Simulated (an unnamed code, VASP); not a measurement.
## CsPbBr3: VASP beside the unnamed code

Aim: how closely do two programs agree when they are given the same cell, functional and k mesh? The cell is taken from a series of runs on this material, whose earlier steps may have relaxed, scaled, displaced or heated it; both programs get it as it stands.

Method: plane waves, with VASP 6.6.1 beside it; HSE06 form with 60 % exact exchange, screening 0.2078 1/A with an exact-exchange share of 0.6, in the unnamed code.

## Step 1: The starting structure

Symmetry: Pm-3m, No. 221, cubic system. Conventional cell: a = 5.949 Å, b = 5.949 Å, c = 5.949 Å, α = 90.00°, β = 90.00°, γ = 90.00°. Nearest to Cs lie 12 Br at 4.21 Å. Nearest to Pb lie 6 Br at 2.97 Å. Nearest to Br lie 2 Pb at 2.97 Å and 4 Cs at 4.21 Å. Farther neighbours and most contacts between anions are not listed.

Coordinates:

```
Cs Pb Br
1.0
     5.94863    0.00000    0.00000
     0.00000    5.94863    0.00000
     0.00000    0.00000    5.94863
Cs Pb Br
1 1 3
Direct
  0.00000 0.00000 0.00000
  0.50000 0.50000 0.50000
  0.50000 0.50000 0.00000
  0.50000 0.00000 0.50000
  0.00000 0.50000 0.50000
```

## Step 2: VASP: G0W0 gap, HSE06 form with 60 % exact exchange, screening 0.2078 1/A with an exact-exchange share of 0.6

Quasiparticle shifts depend on high empty states and on the cores, so they are the hardest test of two PAW sets.

Lines of VASP's logs that name or quote its potential files are left out.

The run reads the wave functions of an earlier VASP run, which isn't shown here.

Contents of INCAR:

```
SYSTEM = CsPbBr3
PREC = Accurate
ENCUT = 300
ISMEAR = 0
SIGMA = 0.01
LREAL = .FALSE.
LHFCALC = .TRUE.
AEXX = 0.6
GGA = PE
HFSCREEN = 0.2078
LASPH = .TRUE.
NBANDS = 901
PRECFOCK = Fast
ALGO = EVGW0
NELMGW = 1
ENCUTGW = 150
NOMEGA = 64
NBANDSGW = 31
LWAVE = .FALSE.
LCHARG = .FALSE.
```

Contents of POSCAR:

```
CsPbBr3
1.0
    5.9486308200      0.0000000000      0.0000000000
    0.0000000000      5.9486308200      0.0000000000
    0.0000000000      0.0000000000      5.9486308200
Cs Pb Br
1 1 3
Direct
    0.0000000000      0.0000000000      0.0000000000
    0.5000000000      0.5000000000      0.5000000000
    0.5000000000      0.5000000000      0.0000000000
    0.5000000000      0.0000000000      0.5000000000
    0.0000000000      0.5000000000      0.5000000000
```

Contents of KPOINTS:

```
Automatic mesh
0
Gamma
2 2 2
0 0 0
```

PAW data sets: Cs_sv_GW, Pb_d_GW and Br_GW (PBE family, release 64).

Run with:

```
$ export OMP_NUM_THREADS=3
$ mpirun -np 1 vasp_std
```

Numbers of over 12 decimals in the logs are rounded to 6 here.

Log:

```text
[banner, memory and clock lines left out]
running    1 mpi-ranks, on    1 nodes
 distrk:  each k-point on    1 cores,    1 groups
 distr:  one band on    1 cores,    1 groups
 Offloading initialized ...    1 GPUs detected
 POSCAR found type information on POSCAR CsPbBr
 POSCAR found :  3 types and       5 ions
|                                                                             |
|           W    W    AA    RRRRR   N    N  II  N    N   GGGG   !!!           |
|           W    W   A  A   R    R  NN   N  II  NN   N  G    G  !!!           |
|           W    W  A    A  R    R  N N  N  II  N N  N  G       !!!           |
|           W WW W  AAAAAA  RRRRR   N  N N  II  N  N N  G  GGG   !            |
|           WW  WW  A    A  R   R   N   NN  II  N   NN  G    G                |
|           W    W  A    A  R    R  N    N  II  N    N   GGGG   !!!           |
|                                                                             |
|     The default for ENCUTGWSOFT is different in this version of VASP.       |
|     please manually set ENCUTGWSOFT =150 in the INCAR file.                 |
|                                                                             |

 LDA part: xc-table for (Slater+PW92), standard interpolation
 found WAVECAR, reading the header
 POSCAR, INCAR and KPOINTS ok, starting setup
 FFT: planning ... GRIDC
 FFT: planning ... GRID_SOFT
 FFT: planning ... GRID
 reading WAVECAR
 the WAVECAR file was read successfully
 initial charge from wavefunction

 The Fermi energy was updated, please check that it is located mid-gap
 values below the HOMO (VB) or above the LUMO (CB) will cause erroneous energies
 E-fermi :   1.1489

 calculate exact exchange contribution
 the WAVEDER file was read successfully
|                                                                             |
|           W    W    AA    RRRRR   N    N  II  N    N   GGGG   !!!           |
|           W    W   A  A   R    R  NN   N  II  NN   N  G    G  !!!           |
|           W    W  A    A  R    R  N N  N  II  N N  N  G       !!!           |
|           W WW W  AAAAAA  RRRRR   N  N N  II  N  N N  G  GGG   !            |
|           WW  WW  A    A  R   R   N   NN  II  N   NN  G    G                |
|           W    W  A    A  R    R  N    N  II  N    N   GGGG   !!!           |
|                                                                             |
|     Automatic setting of frequency mesh for GW failed. Frequency mesh       |
|     properly not suitable for determining QP energies. Consider             |
|     increasing number of kpoints.                                           |
|                                                                             |

energies w=
    0.000    0.000    1.716    0.000    3.427    0.000    5.132    0.000
    6.826    0.000    8.507    0.000   10.172    0.000   11.818    0.000
   13.445    0.000   15.052    0.000   16.637    0.000   18.201    0.000
   19.744    0.000   21.266    0.000   22.770    0.000   24.256    0.000
   25.726    0.000   27.182    0.000   28.627    0.000   30.061    0.000
   31.489    0.000   32.913    0.000   34.334    0.000   35.758    0.000
   37.185    0.000   38.621    0.000   40.068    0.000   41.530    0.000
   43.011    0.000   44.515    0.000   46.047    0.000   47.611    0.000
   49.214    0.000   50.860    0.000   52.556    0.000   54.310    0.000
   56.129    0.000   58.022    0.000   60.000    0.000   62.073    0.000
   64.254    0.000   66.559    0.000   69.004    0.000   71.609    0.000
   74.398    0.000   77.398    0.000   80.641    0.000   84.167    0.000
   88.021    0.000   92.261    0.000   96.957    0.000  102.195    0.000
  108.085    0.000  114.764    0.000  122.414    0.000  131.270    0.000
  141.650    0.000  153.988    0.000  168.900    0.000  187.282    0.000
  210.496    0.000  240.711    0.000  281.610    0.000  339.991    0.000
 responsefunction array rank=     912
 LDA part: xc-table for (Slater+PW92), standard interpolation

 allocating  64 responsefunctions rank=   912
 shmem allocating  64 responsefunctions rank=   912
 response function shared by NCSHMEM nodes    1
 Doing            64  frequencies on each core in blocks of            64
NQ=   1    0.0000    0.0000    0.0000,
|.........|.........|.........|.........|.........|.........|.........|.........
 performed        546000 updates of chi_q(r,r)
 total number of BLAS operations       3502.41 Gflops
NQ=   2    0.5000    0.0000    0.0000,
|.........|.........|.........|.........|.........|.........|.........|.........
 performed       1316000 updates of chi_q(r,r)
 total number of BLAS operations       8316.18 Gflops
NQ=   3    0.5000    0.5000    0.0000,
|.........|.........|.........|.........|.........|.........|.........|.........
 performed       2086000 updates of chi_q(r,r)
 total number of BLAS operations      13000.15 Gflops
NQ=   4    0.5000    0.5000    0.5000,
|.........|.........|.........|.........|.........|.........|.........|.........
 performed       2632000 updates of chi_q(r,r)
 total number of BLAS operations      16636.88 Gflops
 resolving degeneracies of screened two electron integrals

 calculate QP shifts <psi_nk| G(iteration)W_0 |psi_nk>: iteration 1
 entering main loop
```

Hardware: 1 × NVIDIA H100 80GB HBM3 (shared with other runs) with 1 MPI rank × 3 threads of AMD EPYC 7R13 (Zen 3), shared host.

OUTCAR, selected parts (step 2):

```text
ion  position               nearest neighbor table
   1  0.000  0.000  0.000-
   2  0.500  0.500  0.500-   3 2.97   4 2.97   5 2.97   3 2.97   4 2.97   5 2.97
   3  0.500  0.500  0.000-   2 2.97   2 2.97
   4  0.500  0.000  0.500-   2 2.97   2 2.97
   5  0.000  0.500  0.500-   2 2.97   2 2.97

  LATTYP: Found a simple cubic cell.
 ALAT       =     5.9486308200

 Subroutine GETGRP returns: Found 48 space group operations
 (whereof 48 operations were pure point group operations)

The static configuration has the point symmetry O_h .

 Found      4 irreducible k-points:

   k-points           NKPTS =      4   k-points in BZ     NKDIM =      8   number of bands    NBANDS=    901

   dimension x,y,z NGX =    36 NGY =   36 NGZ =   36
   dimension x,y,z NGXF=    72 NGYF=   72 NGZF=   72

   ENCUT  =  300.0 eV  22.05 Ry    4.70 a.u.   8.40  8.40  8.40*2*pi/ulx,y,z

   NELECT =      46.0000    total number of electrons

  energy-cutoff  :      300.00
  volume of cell :      210.50
      direct lattice vectors                 reciprocal lattice vectors
     5.948630820  0.000000000  0.000000000     0.168105910  0.000000000  0.000000000
     0.000000000  5.948630820  0.000000000     0.000000000  0.168105910  0.000000000
     0.000000000  0.000000000  5.948630820     0.000000000  0.000000000  0.168105910

 k-points in reciprocal lattice and weights: Automatic mesh
   0.00000000  0.00000000  0.00000000       0.125
   0.50000000  0.00000000  0.00000000       0.375
   0.50000000  0.50000000  0.00000000       0.375
   0.50000000  0.50000000  0.50000000       0.125

 E-fermi :   1.1489

 QP shifts <psi_nk| G(iteration)W_0 |psi_nk>: iteration 1
 for sc-GW calculations column KS-energies equals QP-energies in previous step
 and V_xc(KS)=  KS-energies - (<T + V_ion + V_H > + <T+V_H+V_ion>^1  + <V_x>^1)
 k-point   1 :       0.0000    0.0000    0.0000
  band No.  KS-energies  QP-energies   sigma(KS)   V_xc(KS)     V^pw_x(r,r')   Z            occupation Imag(sigma)
    ...
     20      -3.3900      -3.5358     -14.6953     -14.5217     -16.3456       0.8401       2.0000       0.4843
     21      -3.2324      -3.3549     -14.8831     -14.7374     -16.4834       0.8406       2.0000       0.4732
     22      -3.2324      -3.3549     -14.8831     -14.7374     -16.4834       0.8406       2.0000       0.4732
     23      -3.2324      -3.3549     -14.8831     -14.7374     -16.4834       0.8406       2.0000       0.4732
     24       4.4975       4.6246      -5.0138      -5.1574      -2.2569       0.8854       0.0000      -0.3879
     25       5.6850       5.9005      -4.9731      -5.2161      -2.3052       0.8873       0.0000      -0.3869
     26       5.6850       5.9005      -4.9731      -5.2161      -2.3052       0.8873       0.0000      -0.3869
     27       6.4826       6.7507      -5.7541      -6.0584      -2.9012       0.8811       0.0000      -0.4053
    ...

 k-point   2 :       0.5000    0.0000    0.0000
  band No.  KS-energies  QP-energies   sigma(KS)   V_xc(KS)     V^pw_x(r,r')   Z            occupation Imag(sigma)
    ...
     20      -3.4927      -3.6491     -14.4903     -14.3043     -16.1319       0.8409       2.0000       0.4846
     21      -3.3475      -3.4829     -14.7296     -14.5685     -16.3518       0.8408       2.0000       0.4791
     22      -3.3475      -3.4829     -14.7296     -14.5685     -16.3518       0.8408       2.0000       0.4791
     23      -2.4094      -2.7269     -15.1646     -14.7891     -16.2757       0.8457       2.0000       0.4039
     24       3.9963       4.1789      -8.8974      -9.1087      -5.8211       0.8637       0.0000      -0.4251
     25       6.0086       6.1918      -5.5310      -5.7385      -2.7290       0.8830       0.0000      -0.4050
     26       6.5363       6.6591      -5.1747      -5.3138      -2.3605       0.8825       0.0000      -0.4144
     27       6.7632       7.0293      -5.5616      -5.8628      -2.8179       0.8836       0.0000      -0.4049
    ...

 k-point   3 :       0.5000    0.5000    0.0000
  band No.  KS-energies  QP-energies   sigma(KS)   V_xc(KS)     V^pw_x(r,r')   Z            occupation Imag(sigma)
    ...
     20      -3.6155      -3.7763     -14.4453     -14.2539     -16.1069       0.8401       2.0000       0.4908
     21      -3.5515      -3.6549     -15.1580     -15.0349     -16.7653       0.8407       2.0000       0.4774
     22      -2.8620      -2.9958     -15.0497     -14.8904     -16.6298       0.8395       2.0000       0.4619
     23      -1.4795      -1.9234     -15.2000     -14.6790     -16.0112       0.8521       2.0000       0.3590
     24       3.4799       3.6747      -8.5399      -8.7647      -5.5351       0.8663       0.0000      -0.4080
     25       3.4799       3.6747      -8.5399      -8.7647      -5.5351       0.8663       0.0000      -0.4080
     26       6.4459       6.6049      -8.8813      -9.0658      -5.6743       0.8621       0.0000      -0.4838
     27       6.9283       7.2348      -5.7907      -6.1382      -2.9041       0.8819       0.0000      -0.4146
    ...

 k-point   4 :       0.5000    0.5000    0.5000
  band No.  KS-energies  QP-energies   sigma(KS)   V_xc(KS)     V^pw_x(r,r')   Z            occupation Imag(sigma)
    ...
     20      -2.8530      -2.9858     -15.0677     -14.9096     -16.6492       0.8399       2.0000       0.4620
     21      -2.8530      -2.9858     -15.0677     -14.9096     -16.6492       0.8399       2.0000       0.4620
     22      -2.8530      -2.9858     -15.0677     -14.9096     -16.6492       0.8399       2.0000       0.4620
     23      -0.6229      -1.1628     -15.2963     -14.6642     -15.8745       0.8543       2.0000       0.3264
     24       2.9207       3.1212      -8.0703      -8.3012      -5.1294       0.8688       0.0000      -0.3944
     25       2.9207       3.1212      -8.0703      -8.3012      -5.1294       0.8688       0.0000      -0.3944
     26       2.9207       3.1212      -8.0703      -8.3012      -5.1294       0.8688       0.0000      -0.3944
     27       6.0735       6.2552      -5.0716      -5.2772      -2.2508       0.8842       0.0000      -0.3992
    ...
```

## A fault in the set-up: too few frequencies

One thing was left open. The log of VASP's run of step 2 says:

```text
 -----------------------------------------------------------------------------
|                                                                             |
|           W    W    AA    RRRRR   N    N  II  N    N   GGGG   !!!           |
|           W    W   A  A   R    R  NN   N  II  NN   N  G    G  !!!           |
|           W    W  A    A  R    R  N N  N  II  N N  N  G       !!!           |
|           W WW W  AAAAAA  RRRRR   N  N N  II  N  N N  G  GGG   !            |
|           WW  WW  A    A  R   R   N   NN  II  N   NN  G    G                |
|           W    W  A    A  R    R  N    N  II  N    N   GGGG   !!!           |
|                                                                             |
|     Automatic setting of frequency mesh for GW failed. Frequency mesh       |
|     properly not suitable for determining QP energies. Consider             |
|     increasing number of kpoints.                                           |
|                                                                             |
 -----------------------------------------------------------------------------
```

The input set NOMEGA = 64 and nothing else about the grid, which reaches 340 eV with a spacing of 1.67 eV near 10 eV. Its first step, 1.72 eV, is too large beside a starting gap of 3.54 eV. The warning suggests more k points, but the grid itself can be refined on the same mesh. A coarse grid also brings a wide broadening, because the default CSHIFT goes as OMEGAMAX/NOMEGA, and that shifts the quasiparticle levels.

The cure is more frequencies, with the end of the grid's dense part (OMEGAMAX) set by hand. CSHIFT is fixed as well, or the broadening would change with every grid. After a fresh ground state and empty bands, the GW step runs with these changes:

```diff
-NOMEGA = 64
+NOMEGA = 384
+MAXMEM = 1400
+OMEGAMAX = 30
+CSHIFT = 0.2
```

MAXMEM only caps each rank's memory. Started by `mpirun -np 17 vasp_std`, it gives these band edges in OUTCAR:

```text
 k-point   4 :       0.5000    0.5000    0.5000
  band No.  KS-energies  QP-energies   sigma(KS)   V_xc(KS)     V^pw_x(r,r')   Z            occupation Imag(sigma)
    ...
     23      -0.6229      -0.9866     -15.1077     -14.6642     -15.8745       0.8202       2.0000       0.0160
     24       2.9207       2.8741      -8.3572      -8.3012      -5.1294       0.8320       0.0000      -0.0338
```

All runs of the test:

| run | NOMEGA | OMEGAMAX (eV) | CSHIFT (eV) | spacing near 10 eV (eV) | grid warning | gap (eV) |
| --- | --- | --- | --- | --- | --- | --- |
| first run | 64 | default | default | 1.67 | yes | 4.284 |
| the same again | 64 | default | default | 1.67 | yes | 4.284 |
| test | 192 | 30 | 0.4 | 0.31 | no | 3.871 |
| test | 192 | 30 | 0.2 | 0.31 | no | 3.868 |
| rerun | 384 | 30 | 0.2 | 0.15 | no | 3.861 |

Doubling the grid from 192 to 384 points moves the gap by 7 meV, and the warning is gone. Halving the broadening from 0.4 to 0.2 eV moves it by 4 meV. That leaves about 0.02 eV of doubt from the frequency integration. Differences are taken before rounding. The first run was on 1 × NVIDIA H100 80GB HBM3 (shared with other runs) with 1 MPI rank × 3 threads of AMD EPYC 7R13 (Zen 3), shared host. The new runs used another build of VASP 6.6.1, on 17 MPI ranks of AMD EPYC (Zen 4) in a virtual machine, shared host.

The quasiparticle gap on this mesh is 3.86 eV, not 4.28 eV: the first grid put it 0.42 eV (11 %) too high. Any other number that rests on VASP's first quasiparticle levels is still that of the coarse grid. The reruns keep the bands, response cutoff and k mesh of the first, so they say nothing about convergence in those.

(Part 1 of 2 ends here.)

[Lines on the potential files, build, host, timing and source positions are cut from VASP's logs without a mark.]

[Logs are printed without paths, hosts, clocks, repeated set-up lines and the standing remarks that a program may print on its own settings, such as how far it seeks lower states.]

[Hosts, paths, dates, database ids (printed as entryN), source tags and the programs' standing remarks are cut or masked in the printed files.]
